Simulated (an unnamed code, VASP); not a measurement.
# SiSe2: VASP beside the unnamed code, part 2 of 2

One calculation is typed for both programs; each brings its own data sets. How far apart do they land? The cell is taken from a series of runs on this material, whose earlier steps may have relaxed, scaled, displaced or heated it; both programs get it as it stands.

VASP 6.6.1 and the unnamed code.

So far: The structure; VASP: zone-centre phonons, PBE.

### 3. The unnamed code: zone-centre phonons, PBE

Level of this step: the unnamed code beside VASP: Kohn-Sham DFT, plane waves, PBE (unnamed code).

The unnamed code runs on its PAW soft_1 files.

The same cell, functional, mesh and smearing now go to the unnamed code, which takes its cutoff from its data sets.

Contents of input.yaml:

```yaml
crystal:
  lattice:
    - [3.5733502506, 0.0, 0.0]
    - [-1.7866751253, 2.9755885516, 0.0]
    - [0.0, 0.0, 30.46]
  atoms:
    - { symbol: Si, position: [0.3336204864, 0.6672409727, 0.3282994091] }
    - { symbol: Se, position: [0.6665230901, 0.3330461803, 0.3804187579] }
    - { symbol: Se, position: [0.6665230901, 0.3330461803, 0.2761800603] }
  periodic: [true, true, false]
kpoints:
  mp_grid: { grid: [15, 15, 1] }
hamiltonian:
  xc: pbe
  pseudopotentials: { kind: paw, paw: { folder: soft_1 } }
scf:
  occupations: { method: methfessel_paxton, width: 0.2 }
output:
  eigenvalues: true
phonons:
  method: dfpt
```

Command:

```bash
$ dft run input.yaml --threads 4 --pin off --max-ram 16384MiB --backend cpu --events-out ev --progress --plain --runs-dir out
```

Numbers of over 12 decimals in the logs are rounded to 6 here.

Log:

```text
Warning: crystal.symmetry: narrowed to the stabiliser of the run's FFT grids — unitary ops 4 → 2. A phonons.method: dfpt run fills in the rows of the dynamical matrix that it does not solve by its symmetry operations, which is exact only for operations that map its FFT grids onto themselves: filled in by any other, the frequencies could depend on the order in which like atoms are typed, or, by more than the grids' own error, on where the crystal sits among the grids' points. Excluded: 2 operations. The run can therefore solve more perturbations, solve them on more k-points, or both, and cost more. [rest of the remark cut]
Engine: dft, aarch64-unknown-linux-gnu
Pseudopotentials: kind: paw
Pseudopotential: Si, paw, valence charge 4, recommended cutoff 420 eV (normal), soft_1/Si.paw
Pseudopotential: Se, paw, valence charge 16, recommended cutoff 420 eV (normal), soft_1/Se.paw
Functional definition: PBE
  parameter kappa = 0.804
  parameter beta = 0.066725
  exchange = pbe_x(kappa = kappa, mu = beta*pi^2/3)
  correlation = pbe_c(beta = beta)
Crystal: 3 atoms, lattice volume = 323.876 Å³
Basis set: ecut = 420 eV, 6265 PW (Γ), exchange–correlation on 48×48×432 points (8 copies of the dense FFT grid, shifted against one another)
Bands: 22, of which v1, the nominal top of the filled ones, is band 18 counted from 1 (17 counted from 0)
Symmetry: 4 space group operations
k-points: 64 of 225 (irreducible under 2 space group operations, time reversal used)
Non-local potential: Si, projectors of the file, l = 0: 2, l = 1: 2, l = 2: 1
Non-local potential: Se, projectors of the file, l = 0: 2, l = 1: 2, l = 2: 3, l = 3: 1
PAW form: soft (Blöchl's): semilocal exchange-correlation on the pseudo side does not see the compensation charge
PAW one-centre angular grid: Si, 110 points (default); XC on 64 Gauss nodes
PAW one-centre angular grid: Se, 590 points (default); XC on 64 Gauss nodes
Initial density: superposition of atomic densities (neutral atoms: chi_scale 0, normalization atom)
Initial wavefunctions: pseudopotential atomic-orbital guess
Functional: x = pbe(κ = 0.804, μ = 0.219515), c = pbe(β = 0.066725)
iter 1 solved again at ethr=1.94e-3 eV; its pass at ethr=3.10e-3 eV (dr2=6.98e-1 eV) is discarded
SCF iter   1: F=—  HF=-11573.896463 eV  |F-HF|=—  |Δ(HF+E_count)|=         —  Δρ=1.39e-2  dr2=7.04e-1  ethr=1.94e-3  ⟨swp⟩=1.2  Hψ=11670  notcnv=0
preconditioner: auto → LDOS  [metal: Δε(μ)=0.012 eV  Ē_g=9.252 eV  σ=0.200 eV  W_gap=0.05  n_scr=18 (ndim 8)  ℏωp=8.3 eV  f_vac=0.763  D(μ)=1.05/eV (n_scr^D=6)  β→1.0]
SCF iter   2: F=—  HF=-11573.754256 eV  |F-HF|=—  |Δ(HF+E_count)|=   1.42e-1  S|Δr|=    0.00e0  Δρ=4.20e-3  dr2=8.36e-2  ethr=1.94e-3  ⟨swp⟩=3.2  Hψ=2743  notcnv=0
SCF iter   3: F=—  HF=-11573.731942 eV  |F-HF|=—  |Δ(HF+E_count)|=   2.23e-2  S|Δr|=    0.00e0  Δρ=1.37e-3  dr2=1.56e-2  ethr=2.32e-4  ⟨swp⟩=3.9  Hψ=4006  notcnv=0
SCF iter   4: F=—  HF=-11573.726904 eV  |F-HF|=—  |Δ(HF+E_count)|=   5.04e-3  S|Δr|=    0.00e0  Δρ=2.53e-4  dr2=3.22e-4  ethr=4.33e-5  ⟨swp⟩=3.8  Hψ=3145  notcnv=0
SCF iter   5: F=—  HF=-11573.726884 eV  |F-HF|=—  |Δ(HF+E_count)|=   2.03e-5  S|Δr|=    0.00e0  Δρ=6.79e-5  dr2=2.21e-5  ethr=8.93e-7  ⟨swp⟩=3.6  Hψ=2423  notcnv=0
SCF iter   6: F=—  HF=-11573.726899 eV  |F-HF|=—  |Δ(HF+E_count)|=   1.54e-5  S|Δr|=    0.00e0  Δρ=1.81e-5  dr2=1.59e-6  ethr=6.13e-8  ⟨swp⟩=4.0  Hψ=3249  notcnv=0
SCF iter   7: F=—  HF=-11573.726932 eV  |F-HF|=—  |Δ(HF+E_count)|=   3.31e-5  S|Δr|=    0.00e0  Δρ=4.20e-6  dr2=5.71e-8  ethr=4.42e-9  ⟨swp⟩=3.0  Hψ=3121  notcnv=0
SCF iter   8: F=—  HF=-11573.726932 eV  |F-HF|=—  |Δ(HF+E_count)|=   1.48e-7  S|Δr|=    0.00e0  Δρ=7.86e-7  dr2=2.26e-9  ethr=1.59e-10  ⟨swp⟩=3.2  Hψ=2520  notcnv=0
SCF iter   9: F=—  HF=-11573.726932 eV  |F-HF|=—  |Δ(HF+E_count)|=   1.02e-8  S|Δr|=    0.00e0  Δρ=1.65e-7  dr2=9.06e-11  ethr=6.29e-12  ⟨swp⟩=3.1  Hψ=3073  notcnv=0
SCF iter  10: F=—  HF=-11573.726932 eV  |F-HF|=—  |Δ(HF+E_count)|=  9.80e-10  S|Δr|=    0.00e0  Δρ=6.14e-8  dr2=1.48e-11  ethr=1.00e-12  ⟨swp⟩=14.9  Hψ=10891  notcnv=0
SCF iter  11: F=-11573.726932 eV  HF=-11573.726932 eV  |F-HF|=8.37e-11  |Δ(HF+E_count)|=  1.36e-10  S|Δr|=    0.00e0  Δρ=1.22e-8  dr2=3.41e-13  ethr=1.00e-12  ⟨swp⟩=8.0  Hψ=7301  notcnv=0
SCF 1 converged in 11 iterations: F = -11573.726932 eV  dr2 = 3.41e-13
  greatest PAW one-centre occupation: 1.000 electrons in one spin orbital (limit 2), on the Se atom at site 1 (counted from 0), in its partial waves of l = 2
DFPT response loops at Γ: preconditioner auto → none (partly filled bands, converged f_vac=0.766); β = 0.50; Broyden in place of MSR1
SCF converged after 11 iterations
Stability not checked: this state was not tested for a lower state beside it, because cold or Methfessel-Paxton smearing, or corrected tetrahedra, fill the levels in a way that the test cannot read (fill_not_monotonic; see scf.lower_state_search)
Free energy (F): -11573.726932 eV
Harris-Foulkes:  -11573.726932 eV  (|F-HF|=8.37e-11)
Internal energy: -11573.727036 eV  (E = F + TS)
E sigma→0 (E₀):  -11573.726958 eV
Entropy (-TS):   0.000104 eV (0.035 meV/atom)
Fermi energy:    -5.349022 eV
Step filling:    the computed levels leave a gap of 0.0245 eV = 0.1 smearing widths at the electron count; against every level under it full and every level over it empty, smearing changes F+E_penalty+E_count by +1.065 meV and its σ→0 estimate by +1.040 meV
--- Per-component energies (eV) ---
  E_band       = -1238.318585
  E_kinetic    = 261.043269
  E_local      = -69547.362504  (includes V_loc(G=0)·N_el)
  E_nonlocal   = -687.621566
  E_hartree    = 34670.508537
  E_xc         = -225.643587
  E_vxc        = -227.225732  (∫ρ·V_xc dr)
  E_paw        = -4771.416754  (= ΣΔE_a)
  E_vpaw       = -378.168383  (= ΣTr[D̂ρ^β])
  E_aug_tail   = -0.000737  (compensation charges beyond the density's cutoff)
  E_ewald      = 28726.766306
  E_smearing   = 0.000104  (= −TS)
  E_closure    = -0.000000  (closes the sum)
  Σ components = -11573.726932   (vs F -11573.726932, Δ=0.00e0)
--- Band table (eV; the first three rows and the last of 64) ---
  k-point 0: bands = [... 14 lower, -6.5435, -6.3303, -5.1344, -4.9393, -4.5123, -2.2425, -1.7646, -1.4510]
  k-point 1: bands = [... 14 lower, -6.9222, -6.6806, -5.3376, -5.2153, -4.1278, -2.0689, -1.9176, -1.1649]
  k-point 2: bands = [... 14 lower, -7.5216, -7.0169, -6.1648, -5.4299, -3.8574, -2.0552, -1.6579, -0.7006]
  k-point 63: bands = [... 14 lower, -9.6773, -9.5479, -7.5220, -6.0917, -4.3307, -2.3717, -0.5636, -0.0581]
--- Phonons (Γ-DFPT): 9 representative perturbations + reference, on 64 of 225 k-points (Σ response iterations 33) ---
  ASR residual: 2.410e-5 → 0.000e0 eV/Å²; symmetrization residual: 1.617e-6 eV/Å²
  The last average, over the group as it would stand without the narrowing to the FFT grids, took up to 1.675e-6 eV/Å² of the zone centre's force constants
  ASR residual per site (eV/Å²): 2.41e-5 9.50e-6 6.27e-6
  Γ frequencies (cm⁻¹): -121.59 -114.16 0.00 0.00 0.00 166.91 198.86 224.87 354.19
  non-analytic LO–TO correction: not included (Born effective charges unavailable; polar crystals: no LO–TO splitting at Γ)
```

It took 2.1 min on 4 threads of Arm Neoverse V1, shared host; peak memory 1.8 GiB.

### 4. Differences

Known differences besides the potentials themselves: the unnamed code cuts the interaction across the vacuum, VASP repeats the sheet with a dipole correction (LDIPOL); the data sets hold 36 valence electrons in the unnamed code (on its PAW soft_1 files) and 16 in VASP; the cutoff is 420 eV in the unnamed code and 500 eV in VASP. Total energies have different zeros and are not compared.

The two programs side by side:

```csv
quantity,unnamed code,VASP,difference
frequency 3 of the sorted lists (cm⁻¹),0.0,-107.7,+107.7
```

That frequency is where the two lists differ most. Here are all the zone-centre modes by rising frequency (cm⁻¹; imaginary ones negative). Three are rigid translations and should lie at zero:

```csv
program,modes
unnamed code,"-121.6, -114.2, 0.0, 0.0, 0.0, 166.9, 198.9, 224.9, 354.2"
VASP,"-121.8, -115.3, -107.7, 0.0, 0.0, 168.1, 199.7, 225.7, 341.9"
```

Not compared: the zone-centre modes one by one (VASP has an acoustic mode far from zero). Where the cell holds vacuum, a pressure given here is an average over it and none of the material.

### 5. Results

```
difference in frequency 3 of the sorted lists (zone-centre phonons, PBE) : 108 cm⁻¹
```

**Reading.** The difference in frequency 3 of the sorted lists is 108 cm⁻¹ (zone-centre phonons, PBE). The data sets hold unlike numbers of valence electrons (36 in the unnamed code and 16 in VASP), so part of the differences may come from the potentials. What causes the difference of the zone-centre phonons, PBE pair stays open here. How closely two codes agree says nothing of how well the functional describes the real material.

### Going back: the dipole correction in a response run

The run discussed here is from an earlier part, so its input isn't shown above.

The input of VASP's phonon run of SiSe2 at PBE combines linear response (IBRION = 8) with the dipole correction (LDIPOL). VASP doesn't warn of that, but in this version the combination can spoil the modes that move atoms along the normal. The modes show it: a free slab can be moved in any direction at no cost, so three of them must be zero, yet only two lie within 10 cm⁻¹ of zero.

The rerun leaves the dipole correction out. Changes to INCAR:

```diff
-LDIPOL = .TRUE.
-IDIPOL = 3
-DIPOL = 0.5 0.5 0.328
-LVHAR = .TRUE.
-KPAR = 2
+KPAR = 8
```

KPAR shares the k points among the ranks. The runs side by side:

| run | LDIPOL |
| --- | --- |
| first run | on |
| rerun | off |
| finite displacements | on |

The modes in cm⁻¹, with imaginary ones negative and each column sorted, so that a row need not be the same vibration throughout:

| no. | first run | rerun | finite displacements | unnamed code, unchanged |
| --- | --- | --- | --- | --- |
| 1 | -121.8 | -121.8 | -121.8 | -121.6 |
| 2 | -115.3 | -114.2 | -114.3 | -114.2 |
| 3 | -107.7 | 0.0 | -0.1 | 0.0 |
| 4 | 0.0 | 0.0 | 0.0 | 0.0 |
| 5 | 0.0 | 0.0 | 0.0 | 0.0 |
| 6 | 168.1 | 168.1 | 168.0 | 166.9 |
| 7 | 199.7 | 199.7 | 199.7 | 198.9 |
| 8 | 225.7 | 225.6 | 225.6 | 224.9 |
| 9 | 341.9 | 353.9 | 354.4 | 354.2 |

Finite displacements (IBRION = 6) are an independent check, and do work with the dipole correction. Row by row, the rerun and that check differ by at most 0.5 cm⁻¹. The first run was on 2 MPI ranks of Intel Xeon Platinum 8375C at 2.90GHz (Ice Lake), shared host. The new runs used another build of VASP 6.6.1, on 8 MPI ranks of AMD EPYC (Zen 4) in a virtual machine, shared host.

Row by row, the first run and the rerun differ most at no. 3 (-107.7 against 0.0 cm⁻¹) and no. 9 (341.9 against 353.9 cm⁻¹). Row by row, the rerun and the unnamed code differ by at most 1.2 cm⁻¹. The new values replace the first ones. The other numbers above are still those of the first settings.

[Lines on the potential files, build, host, timing and source positions are cut from VASP's logs without a mark.]

[Logs are printed without paths, hosts, clocks, repeated set-up lines and the standing remarks that a program may print on its own settings, such as how far it seeks lower states.]

[Hosts, paths, dates, database ids (printed as entryN), source tags and the programs' standing remarks are cut or masked in the printed files.]

[VASP runs that did not converge can be left out without a line of their own.]
